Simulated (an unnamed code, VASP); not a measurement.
# TiO2 in two plane-wave programs

Wanted: the spread between two codes on one cell, functional and k mesh. The cell is taken from a series of runs on this material, whose earlier steps may have relaxed, scaled, displaced or heated it; both programs get it as it stands.

Program: the unnamed code. Level of theory: plane waves, with VASP 6.6.1 beside it; G0W0 gap at LDA. Results are calculated unless marked as measured.

### Step 1. The starting structure

It takes space group C2/c (No. 15, monoclinic). Conventional cell: a = 5.412 Å, b = 5.413 Å, c = 5.472 Å, α = 90.00°, β = 118.77°, γ = 90.00°. Nearest to Ti lie 6 O at 1.93 to 2.00 Å. Nearest to O lie 3 Ti at 1.93 to 2.00 Å. Farther neighbours and most contacts between anions are not listed.

### Step 2. VASP: G0W0 gap, LDA

Quasiparticle shifts depend on high empty states and on the cores, so they are the hardest test of two PAW sets.

Lines of VASP's logs that name or quote its potential files are left out.

The run reads the wave functions of an earlier VASP run, which isn't shown here.

File INCAR:

```
SYSTEM = TiO2
PREC = Accurate
ENCUT = 440
ISMEAR = 0
SIGMA = 0.01
LREAL = .FALSE.
GGA = CA
NBANDS = 288
LASPH = .TRUE.
ALGO = EVGW0
NELMGW = 1
ENCUTGW = 138
NOMEGA = 64
PRECFOCK = Fast
NBANDSGW = 32
LWAVE = .FALSE.
LCHARG = .FALSE.
```

File POSCAR:

```
TiO2
1.0
    2.7060340000     -2.7066550000      0.0000000000
    2.7060340000      2.7066550000      0.0000000000
   -2.6335310000      0.0000000000      4.7966370000
Ti O
2 4
Direct
    0.1341100000      0.8658900000      0.2500000000
    0.8658900000      0.1341100000      0.7500000000
    0.3312210000      0.0887550000      0.6671490000
    0.6687790000      0.9112450000      0.3328510000
    0.9112450000      0.6687790000      0.8328510000
    0.0887550000      0.3312210000      0.1671490000
```

File KPOINTS:

```
Automatic mesh
0
Gamma
6 6 4
0 0 0
```

Potentials, in the order of the species: Ti_sv_GW and O_GW (LDA family, release 64).

Run with:

```bash
$ mpirun -np 16 vasp_std
```

Numbers of over 12 decimals in the logs are rounded to 6 here.

Log:

```text
[banner, memory and clock lines left out]
running   16 mpi-ranks, on    1 nodes
 distrk:  each k-point on   16 cores,    1 groups
 distr:  one band on    1 cores,   16 groups

 POSCAR found type information on POSCAR TiO
 POSCAR found :  2 types and       6 ions
|                                                                             |
|           W    W    AA    RRRRR   N    N  II  N    N   GGGG   !!!           |
|           W    W   A  A   R    R  NN   N  II  NN   N  G    G  !!!           |
|           W    W  A    A  R    R  N N  N  II  N N  N  G       !!!           |
|           W WW W  AAAAAA  RRRRR   N  N N  II  N  N N  G  GGG   !            |
|           WW  WW  A    A  R   R   N   NN  II  N   NN  G    G                |
|           W    W  A    A  R    R  N    N  II  N    N   GGGG   !!!           |
|                                                                             |
|     For optimal performance we recommend to set                             |
|       NCORE = 2 up to number-of-cores-per-socket                            |
|     NCORE specifies how many cores store one orbital (NPAR=cpu/NCORE).      |
|     This setting can greatly improve the performance of VASP for DFT.       |
|     The default, NCORE=1 might be grossly inefficient on modern             |
|     multi-core architectures or massively parallel machines. Do your [...]  |
|     Unfortunately you need to use the default for GW and RPA                |
|     calculations (for HF NCORE is supported but not extensively tested      |
|     yet).                                                                   |
|                                                                             |

|                                                                             |
|           W    W    AA    RRRRR   N    N  II  N    N   GGGG   !!!           |
|           W    W   A  A   R    R  NN   N  II  NN   N  G    G  !!!           |
|           W    W  A    A  R    R  N N  N  II  N N  N  G       !!!           |
|           W WW W  AAAAAA  RRRRR   N  N N  II  N  N N  G  GGG   !            |
|           WW  WW  A    A  R   R   N   NN  II  N   NN  G    G                |
|           W    W  A    A  R    R  N    N  II  N    N   GGGG   !!!           |
|                                                                             |
|     The default for ENCUTGWSOFT is different in this version of VASP.       |
|     please manually set ENCUTGWSOFT =138 in the INCAR file.                 |
|                                                                             |

 LDA part: xc-table for (Slater(with rela. corr.)+CA(PZ))
 , standard interpolation
 found WAVECAR, reading the header
 POSCAR, INCAR and KPOINTS ok, starting setup
 FFT: planning ... GRIDC
 FFT: planning ... GRID_SOFT
 FFT: planning ... GRID
 reading WAVECAR
 the WAVECAR file was read successfully
 initial charge from wavefunction

 The Fermi energy was updated, please check that it is located mid-gap
 values below the HOMO (VB) or above the LUMO (CB) will cause erroneous energies
 E-fermi :   3.7121

 calculate exact exchange contribution
 the WAVEDER file was read successfully
energies w=
    0.000    0.000    0.829    0.000    1.657    0.000    2.480    0.000
    3.298    0.000    4.109    0.000    4.912    0.000    5.706    0.000
    6.489    0.000    7.262    0.000    8.024    0.000    8.775    0.000
    9.516    0.000   10.246    0.000   10.968    0.000   11.682    0.000
   12.388    0.000   13.087    0.000   13.782    0.000   14.473    0.000
   15.161    0.000   15.849    0.000   16.537    0.000   17.227    0.000
   17.922    0.000   18.622    0.000   19.331    0.000   20.049    0.000
   20.779    0.000   21.524    0.000   22.287    0.000   23.069    0.000
   23.876    0.000   24.709    0.000   25.573    0.000   26.473    0.000
   27.413    0.000   28.399    0.000   29.438    0.000   30.537    0.000
   31.705    0.000   32.952    0.000   34.290    0.000   35.734    0.000
   37.301    0.000   39.009    0.000   40.886    0.000   42.960    0.000
   45.272    0.000   47.866    0.000   50.805    0.000   54.166    0.000
   58.054    0.000   62.606    0.000   68.011    0.000   74.538    0.000
   82.575    0.000   92.712    0.000  105.888    0.000  123.688    0.000
  149.030    0.000  187.918    0.000  255.012    0.000  398.007    0.000
 responsefunction array rank=     272
 LDA part: xc-table for (Slater(with rela. corr.)+CA(PZ))
 , standard interpolation

[...]
performed      11647000 updates of chi_q(r,r)
 total number of BLAS operations       6420.96 Gflops
NQ=   4    0.5000    0.0000    0.0000,
|.........|.........|.........|.........|.........|.........|.........|.........
 performed      14872000 updates of chi_q(r,r)
 total number of BLAS operations       8219.45 Gflops
NQ=   5    0.1667    0.1667    0.0000,
|.........|.........|.........|.........|.........|.........|.........|.........
 performed      18355000 updates of chi_q(r,r)
 total number of BLAS operations      10074.53 Gflops
NQ=   6    0.3333    0.1667    0.0000,
|.........|.........|.........|.........|.........|.........|.........|.........
 performed      22833000 updates of chi_q(r,r)
[...]
|.........|.........|.........|.........|.........|.........|.........|.........
 performed      75206000 updates of chi_q(r,r)
 total number of BLAS operations      40443.00 Gflops
NQ=  20    0.1667    0.1667    0.2500,
|.........|.........|.........|.........|.........|.........|.........|.........
 performed      78689000 updates of chi_q(r,r)
 total number of BLAS operations      42298.09 Gflops
NQ=  21    0.3333    0.1667    0.2500,
|.........|.........|.........|.........|.........|.........|.........|.........
 performed      83167000 updates of chi_q(r,r)
 total number of BLAS operations      44683.20 Gflops
NQ=  22    0.5000    0.1667    0.2500,
|.........|.........|.........|.........|.........|.........|.........|.........
 performed      87645000 updates of chi_q(r,r)
 total number of BLAS operations      47086.83 Gflops
NQ=  23   -0.3333    0.1667    0.2500,
|.........|.........|.........|.........|.........|.........|.........|.........
 performed      92123000 updates of chi_q(r,r)
 total number of BLAS operations      49416.79 Gflops
NQ=  24   -0.1667    0.1667    0.2500,
|.........|.........|.........|.........|.........|.........|.........|.........
 performed      96601000 updates of chi_q(r,r)
 total number of BLAS operations      51857.69 Gflops
NQ=  25    0.3333    0.3333    0.2500,
|.........|.........|.........|.........|.........|.........|.........|.........
 performed     100084000 updates of chi_q(r,r)
 total number of BLAS operations      53756.17 Gflops
NQ=  26    0.5000    0.3333    0.2500,
|.........|.........|.........|.........|.........|.........|.........|.........
 performed     104562000 updates of chi_q(r,r)
 total number of BLAS operations      56086.13 Gflops
NQ=  27   -0.3333    0.3333    0.2500,
|.........|.........|.........|.........|.........|.........|.........|.........
 performed     109040000 updates of chi_q(r,r)
 total number of BLAS operations      58397.86 Gflops
NQ=  28   -0.1667    0.3333    0.2500,
|.........|.........|.........|.........|.........|.........|.........|.........
 performed     113518000 updates of chi_q(r,r)
 total number of BLAS operations      60820.09 Gflops
NQ=  29    0.5000    0.5000    0.2500,
|.........|.........|.........|.........|.........|.........|.........|.........
 performed     117001000 updates of chi_q(r,r)
 total number of BLAS operations      62704.04 Gflops
NQ=  30   -0.3333    0.5000    0.2500,
|.........|.........|.........|.........|.........|.........|.........|.........
 performed     121479000 updates of chi_q(r,r)
 total number of BLAS operations      64979.51 Gflops
NQ=  31   -0.1667    0.5000    0.2500,
|.........|.........|.........|.........|.........|.........|.........|.........
 performed     125957000 updates of chi_q(r,r)
 total number of BLAS operations      67327.78 Gflops
NQ=  32   -0.3333   -0.3333    0.2500,
|.........|.........|.........|.........|.........|.........|.........|.........
 performed     129440000 updates of chi_q(r,r)
 total number of BLAS operations      69069.60 Gflops
NQ=  33   -0.1667   -0.3333    0.2500,
|.........|.........|.........|.........|.........|.........|.........|.........
 performed     133918000 updates of chi_q(r,r)
 total number of BLAS operations      71473.24 Gflops
NQ=  34   -0.1667   -0.1667    0.2500,
|.........|.........|.........|.........|.........|.........|.........|.........
 performed     137401000 updates of chi_q(r,r)
 total number of BLAS operations      73299.67 Gflops
NQ=  35    0.0000    0.0000    0.5000,
|.........|.........|.........|.........|.........|.........|.........|.........
 performed     140092000 updates of chi_q(r,r)
 total number of BLAS operations      74645.21 Gflops
NQ=  36    0.1667    0.0000    0.5000,
|.........|.........|.........|.........|.........|.........|.........|.........
 performed     144570000 updates of chi_q(r,r)
 total number of BLAS operations      77048.84 Gflops
NQ=  37    0.3333    0.0000    0.5000,
|.........|.........|.........|.........|.........|.........|.........|.........
 performed     149048000 updates of chi_q(r,r)
 total number of BLAS operations      79471.07 Gflops
NQ=  38    0.5000    0.0000    0.5000,
|.........|.........|.........|.........|.........|.........|.........|.........
 performed     152273000 updates of chi_q(r,r)
 total number of BLAS operations      81242.42 Gflops
NQ=  39    0.1667    0.1667    0.5000,
|.........|.........|.........|.........|.........|.........|.........|.........
 performed     155756000 updates of chi_q(r,r)
 total number of BLAS operations      83199.53 Gflops
NQ=  40    0.3333    0.1667    0.5000,
|.........|.........|.........|.........|.........|.........|.........|.........
 performed     160234000 updates of chi_q(r,r)
 total number of BLAS operations      85584.64 Gflops
NQ=  41    0.5000    0.1667    0.5000,
|.........|.........|.........|.........|.........|.........|.........|.........
 performed     164712000 updates of chi_q(r,r)
 total number of BLAS operations      88006.87 Gflops
NQ=  42   -0.3333    0.1667    0.5000,
|.........|.........|.........|.........|.........|.........|.........|.........
 performed     169190000 updates of chi_q(r,r)
 total number of BLAS operations      90355.14 Gflops
NQ=  43   -0.1667    0.1667    0.5000,
|.........|.........|.........|.........|.........|.........|.........|.........
 performed     172636000 updates of chi_q(r,r)
 total number of BLAS operations      92219.16 Gflops
NQ=  44    0.3333    0.3333    0.5000,
|.........|.........|.........|.........|.........|.........|.........|.........
 performed     176119000 updates of chi_q(r,r)
 total number of BLAS operations      94003.04 Gflops
NQ=  45    0.5000    0.3333    0.5000,
|.........|.........|.........|.........|.........|.........|.........|.........
 performed     180597000 updates of chi_q(r,r)
 total number of BLAS operations      96351.32 Gflops
NQ=  46   -0.3333    0.3333    0.5000,
|.........|.........|.........|.........|.........|.........|.........|.........
 performed     184043000 updates of chi_q(r,r)
 total number of BLAS operations      98244.12 Gflops
NQ=  47    0.5000    0.5000    0.5000,
|.........|.........|.........|.........|.........|.........|.........|.........
 performed     186734000 updates of chi_q(r,r)
 total number of BLAS operations      99721.93 Gflops
 resolving degeneracies of screened two electron integrals

 calculate QP shifts <psi_nk| G(iteration)W_0 |psi_nk>: iteration 1
 entering main loop
```

From OUTCAR (step 2):

```text
ion  position               nearest neighbor table
   1  0.134  0.866  0.250-   4 1.93   6 1.93   6 1.98   4 1.98   3 2.00   5 2.00
   2  0.866  0.134  0.750-   5 1.93   3 1.93   5 1.98   3 1.98   6 2.00   4 2.00
   3  0.331  0.089  0.667-   2 1.93   2 1.98   1 2.00
   4  0.669  0.911  0.333-   1 1.93   1 1.98   2 2.00
   5  0.911  0.669  0.833-   2 1.93   2 1.98   1 2.00
   6  0.089  0.331  0.167-   1 1.93   1 1.98   2 2.00

  LATTYP: Found a base centered monoclinic cell.
 ALAT       =     5.4120680000
 B/A-ratio  =     1.0002294871
 C/A-ratio  =     1.0110809974
 COS(beta)  =    -0.4812705001

 Subroutine GETGRP returns: Found  4 space group operations
 (whereof  2 operations were pure point group operations)

The static configuration has the point symmetry S_2 .
 The point group associated with its full space group is C_2h.

 Found     47 irreducible k-points:

   k-points           NKPTS =     47   k-points in BZ     NKDIM =    144   number of bands    NBANDS=    288

   dimension x,y,z NGX =    28 NGY =   28 NGZ =   40
   dimension x,y,z NGXF=    56 NGYF=   56 NGZF=   80

   ENCUT  =  440.0 eV  32.34 Ry    5.69 a.u.   6.55  6.55  9.36*2*pi/ulx,y,z

   NELECT =      48.0000    total number of electrons

  energy-cutoff  :      440.00
  volume of cell :       70.26
      direct lattice vectors                 reciprocal lattice vectors
     2.706034000 -2.706655000  0.000000000     0.184772253 -0.184729860  0.101446796
     2.706034000  2.706655000  0.000000000     0.184772253  0.184729860  0.101446796
    -2.633531000  0.000000000  4.796637000     0.000000000  0.000000000  0.208479399

 k-points in reciprocal lattice and weights: Automatic mesh
   0.00000000  0.00000000  0.00000000       0.007
   0.16666667  0.00000000  0.00000000       0.028
   0.33333333  0.00000000  0.00000000       0.028
   0.50000000  0.00000000  0.00000000       0.014
   0.16666667  0.16666667  0.00000000       0.014
   0.33333333  0.16666667  0.00000000       0.028
   0.50000000  0.16666667  0.00000000       0.028
  -0.33333333  0.16666667  0.00000000       0.028
  -0.16666667  0.16666667  0.00000000       0.014
[...]
-0.33333333  0.33333333  0.50000000       0.014
   0.50000000  0.50000000  0.50000000       0.007

 E-fermi :   3.7121

 QP shifts <psi_nk| G(iteration)W_0 |psi_nk>: iteration 1
 for sc-GW calculations column KS-energies equals QP-energies in previous step
 and V_xc(KS)=  KS-energies - (<T + V_ion + V_H > + <T+V_H+V_ion>^1  + <V_x>^1)
 k-point   1 :       0.0000    0.0000    0.0000
  band No.  KS-energies  QP-energies   sigma(KS)   V_xc(KS)     V^pw_x(r,r')   Z            occupation Imag(sigma)
    ...
     21       1.9536       1.8675     -20.7320     -20.6118     -24.6845       0.7161       2.0000       0.2634
     22       2.0039       1.8750     -20.5596     -20.3786     -24.7538       0.7121       2.0000       0.2823
     23       2.2812       2.0997     -19.5679     -19.3071     -24.0275       0.6961       2.0000       0.3159
     24       2.2870       2.1037     -19.5700     -19.3068     -24.0434       0.6963       2.0000       0.3162
     25       4.6937       6.2168     -17.0170     -19.1256     -11.0567       0.7223       0.0000      -0.2765
     26       5.4344       7.0374     -17.8984     -20.1926     -11.1938       0.6987       0.0000      -0.3409
     27       6.4757       7.9698     -18.5309     -20.7068     -11.9557       0.6867       0.0000      -0.3926
     28       6.4840       7.9777     -18.5062     -20.6810     -11.9324       0.6869       0.0000      -0.3928
    ...

 k-point   2 :       0.1667    0.0000    0.0000
  band No.  KS-energies  QP-energies   sigma(KS)   V_xc(KS)     V^pw_x(r,r')   Z            occupation Imag(sigma)
    ...
     21       1.7546       1.6311     -19.4437     -19.2676     -23.5287       0.7012       2.0000       0.3129
     22       1.9604       1.8113     -19.9811     -19.7700     -24.2205       0.7059       2.0000       0.2987
     23       1.9891       1.8601     -20.2115     -20.0296     -24.3569       0.7090       2.0000       0.2874
     24       2.2820       2.0930     -19.8450     -19.5761     -24.2678       0.7030       2.0000       0.3032
     25       5.2722       6.7165     -17.7694     -19.8133     -12.1344       0.7067       0.0000      -0.2846
     26       5.5181       7.1091     -17.8722     -20.1545     -11.1324       0.6971       0.0000      -0.3457
     27       5.9971       7.5775     -18.3678     -20.6334     -11.8760       0.6976       0.0000      -0.3466
     28       6.2411       7.8127     -18.6059     -20.8936     -11.9718       0.6870       0.0000      -0.3726
    ...

 k-point   3 :       0.3333    0.0000    0.0000
  band No.  KS-energies  QP-energies   sigma(KS)   V_xc(KS)     V^pw_x(r,r')   Z            occupation Imag(sigma)
    ...
     21       1.1271       0.9997     -18.5278     -18.3442     -22.6572       0.6934       2.0000       0.3717
     22       1.8800       1.7283     -20.6460     -20.4336     -24.8788       0.7146       2.0000       0.2790
     23       1.8946       1.6783     -19.1704     -18.8595     -23.7210       0.6958       2.0000       0.3403
     24       2.1439       1.9574     -20.1558     -19.8926     -24.5276       0.7087       2.0000       0.2933
     25       5.6949       7.2559     -17.8736     -20.1209     -11.1605       0.6946       0.0000      -0.3516
     26       5.9294       7.5115     -18.3835     -20.6541     -11.9541       0.6968       0.0000      -0.3429
     27       6.0568       7.5451     -18.4441     -20.5996     -12.1365       0.6905       0.0000      -0.3569
     28       6.2020       7.7958     -18.6400     -20.9645     -11.8388       0.6856       0.0000      -0.3796
    ...

 k-point   4 :       0.5000    0.0000    0.0000
  band No.  KS-energies  QP-energies   sigma(KS)   V_xc(KS)     V^pw_x(r,r')   Z            occupation Imag(sigma)
    ...
     21       0.8371       0.6792     -18.4080     -18.1792     -22.7425       0.6902       2.0000       0.4044
     22       1.8072       1.5659     -18.7861     -18.4375     -23.4257       0.6922       2.0000       0.3587
     23       1.8517       1.6884     -20.8534     -20.6252     -25.1380       0.7161       2.0000       0.2745
     24       2.1111       1.9146     -20.1593     -19.8811     -24.6197       0.7066       2.0000       0.2988
     25       5.8607       7.4253     -17.9875     -20.2489     -11.1632       0.6919       0.0000      -0.3634
     26       6.0177       7.5251     -18.1511     -20.3288     -11.6032       0.6922       0.0000      -0.3659
     27       6.0626       7.6334     -18.4248     -20.6879     -11.9817       0.6941       0.0000      -0.3533
     28       6.3048       7.9087     -18.8210     -21.1700     -11.8896       0.6828       0.0000      -0.3940
    ...

[... 4 further parts left out ...]
```

This run has no spin polarisation, so a moment on Ti, if there is one, isn't seen.

### Going back to the frequency grid

The frequency grid of VASP's run of step 2 drew no warning, which doesn't mean that it is fine enough. The input set NOMEGA = 64 and nothing else about the grid, which reaches 398 eV with a spacing of 0.73 eV near 10 eV. Unless CSHIFT is set, fewer frequencies also mean a wider broadening of the response, and a wide broadening shifts the quasiparticle levels.

The rerun takes more frequencies, sets the end of the grid's dense part (OMEGAMAX), and fixes CSHIFT so that grid and broadening can be tested one at a time. After a fresh ground state and empty bands, the GW step runs with these changes:

```diff
-NOMEGA = 64
+NOMEGA = 384
+MAXMEM = 1400
+OMEGAMAX = 30
+CSHIFT = 0.2
```

MAXMEM only caps each rank's memory. The series that tests it:

| run | NOMEGA | OMEGAMAX (eV) | CSHIFT (eV) | spacing near 10 eV (eV) | gap (eV) |
| --- | --- | --- | --- | --- | --- |
| first run | 64 | default | default | 0.73 | 3.631 |
| the same again | 64 | default | default | 0.73 | 3.630 |
| test | 192 | 30 | 0.4 | 0.31 | 3.522 |
| test | 192 | 30 | 0.2 | 0.31 | 3.493 |
| rerun | 384 | 30 | 0.2 | 0.15 | 3.493 |

Doubling the grid from 192 to 384 points moves the gap by 1 meV. Halving the broadening from 0.4 to 0.2 eV moves it by 30 meV. That leaves about 0.03 eV of doubt from the frequency integration. Differences are taken before rounding. The first run was on 16 MPI ranks of Intel Xeon 6975P-C (Granite Rapids), shared host. The new runs used another build of VASP 6.6.1, on 32 MPI ranks of AMD EPYC (Zen 3) in a virtual machine, shared host.

The quasiparticle gap on this mesh is 3.49 eV, not 3.63 eV: the first grid put it 0.14 eV (4 %) too high. The smallest direct gap goes from 3.98 to 3.85 eV. Anything else that rests on VASP's first quasiparticle levels still carries the first grid's error. Convergence in the bands, the response cutoff and the k mesh is a separate matter, which this test doesn't settle.

(Continued in part 2 of 2.)

[Lines on the potential files, build, host, timing and source positions are cut from VASP's logs without a mark.]

[Logs are printed without paths, hosts, clocks, repeated set-up lines and the standing remarks that a program may print on its own settings, such as how far it seeks lower states.]

[Hosts, paths, dates, database ids (printed as entryN), source tags and the programs' standing remarks are cut or masked in the printed files.]
